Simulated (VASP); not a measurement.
Wanted: the native input for a VASP 6.6.1 run.

* Task: G0W0 quasiparticle levels
* Functional: PBE
* Potentials or basis: VASP PAW PBE potentials, release 64 (Pb_d_GW, S_GW)
* Cutoff: 500 eV
* k mesh: 2 × 2 × 2
* Occupations: gaussian, width 0.01 eV
* Spin: no spin polarisation
* Dipole correction: no
* GW scheme: G0W0
* GW iterations: 1
* Cutoff of the response function: 60
* Frequency points: 48
* Empty bands: 30
* Further INCAR settings: ALGO = EVGW0; EDIFF = 1e-08; NBANDS = 41

The system is PbS.

```
Pb S
1.0
     0.00000    3.30098    3.30098
     3.30098    0.00000    3.30098
     3.30098    3.30098    0.00000
Pb S
1 1
Direct
  0.00000 0.00000 0.00000
  0.25000 0.25000 0.25000
```

These files were run (other wordings do the same):

POSCAR

```
PbS
1.0
    0.0000000000      3.3009775035      3.3009775035
    3.3009775035      0.0000000000      3.3009775035
    3.3009775035      3.3009775035      0.0000000000
Pb S
1 1
Direct
    0.0000000000      0.0000000000      0.0000000000
    0.2500000000      0.2500000000      0.2500000000
```

INCAR.step1

```
ALGO = Normal ; EDIFF = 1E-8
ENCUT = 500 ; GGA = PE
ISMEAR = 0 ; LASPH = True
LCHARG = False ; LREAL = False
LWAVE = True ; NELM = 80
PREC = Accurate ; SIGMA = 0.01
```

INCAR.step2

```
ALGO = Exact ; EDIFF = 1E-8
ENCUT = 500 ; GGA = PE
ISMEAR = 0 ; ISTART = 1
LASPH = True ; LCHARG = False
LOPTICS = True ; LREAL = False
LWAVE = True ; NBANDS = 41
NELM = 1 ; PREC = Accurate
SIGMA = 0.01
```

INCAR.step3

```
ALGO = EVGW0 ; EDIFF = 1E-8
ENCUT = 500 ; ENCUTGW = 60
GGA = PE ; ISMEAR = 0
ISTART = 1 ; LASPH = True
LCHARG = False ; LREAL = False
LWAVE = False ; NBANDS = 41
NBANDSGW = 19 ; NELMGW = 1
NOMEGA = 48 ; PREC = Accurate
PRECFOCK = Fast ; SIGMA = 0.01
```

KPOINTS

```
k-points
0
Gamma
  2 2 2
```

Potentials or basis: VASP PAW PBE potentials, release 64 (Pb_d_GW, S_GW).

Command:

```console
$ cat potpaw_PBE.64/Pb_d_GW/POTCAR potpaw_PBE.64/S_GW/POTCAR > POTCAR
$ cp INCAR.step1 INCAR
$ mpirun -np 1 vasp_std > vasp.out
$ cp INCAR.step2 INCAR
$ mpirun -np 1 vasp_std > vasp.out
$ cp INCAR.step3 INCAR
$ mpirun -np 1 vasp_std > vasp.out
```

Results of the run:

```json
{
  "Band gap on the k mesh, mean-field level": "1.30 eV, direct",
  "Quasiparticle gap": "2.65 eV",
  "Least direct quasiparticle gap": "2.65 eV"
}
```

Caveat: the k points lie up to 0.82 Å⁻¹ apart; screening cutoff and mesh are small and nothing is extrapolated, so the quasiparticle values aren't converged; spin-orbit coupling is left out, which moves the levels of the heavy elements.

Run time: 47 s on 1 thread of Intel(R) Xeon(R) 6975P-C (Granite Rapids), with other jobs on the host, peak memory 0.65 GiB.

Follow-up:

There is a warning in the output of the VASP run above:

```
Automatic setting of frequency mesh for GW failed. Frequency mesh
properly not suitable for determining QP energies. Consider
increasing number of kpoints.
```

The frequency grid, with NOMEGA = 48 and OMEGAMAX left to VASP, is too coarse for a Kohn–Sham gap of 1.30 eV. The warning speaks of k-points, but it appears when OMEGAMAX/NOMEGA is more than about half the Kohn–Sham gap, and a denser frequency grid ends it on the same k mesh.

So the calculation was run again with these lines in the INCAR, and nothing else changed:

```
NOMEGA = 96
OMEGAMAX = 30
```

The warning no longer appears. A third run, with NOMEGA = 192, tests whether that is enough.

|  | first run | second run | third run |
| --- | --- | --- | --- |
| quasiparticle gap (eV) | 2.65 | 1.79 | 1.77 |

The coarse grid made the gap 0.86 eV wider than the second run's. Refining further moves it by only 0.02 eV, so about 1.77 eV is the value to keep from these settings. The k mesh, the bands and the response cutoff are unchanged, so this says nothing about their convergence.

All runs used VASP 6.6.1, the later ones in a build with local bug fixes that don't change this comparison. The second took 43 s on one core of an Intel Xeon 6975P-C, on a shared host.
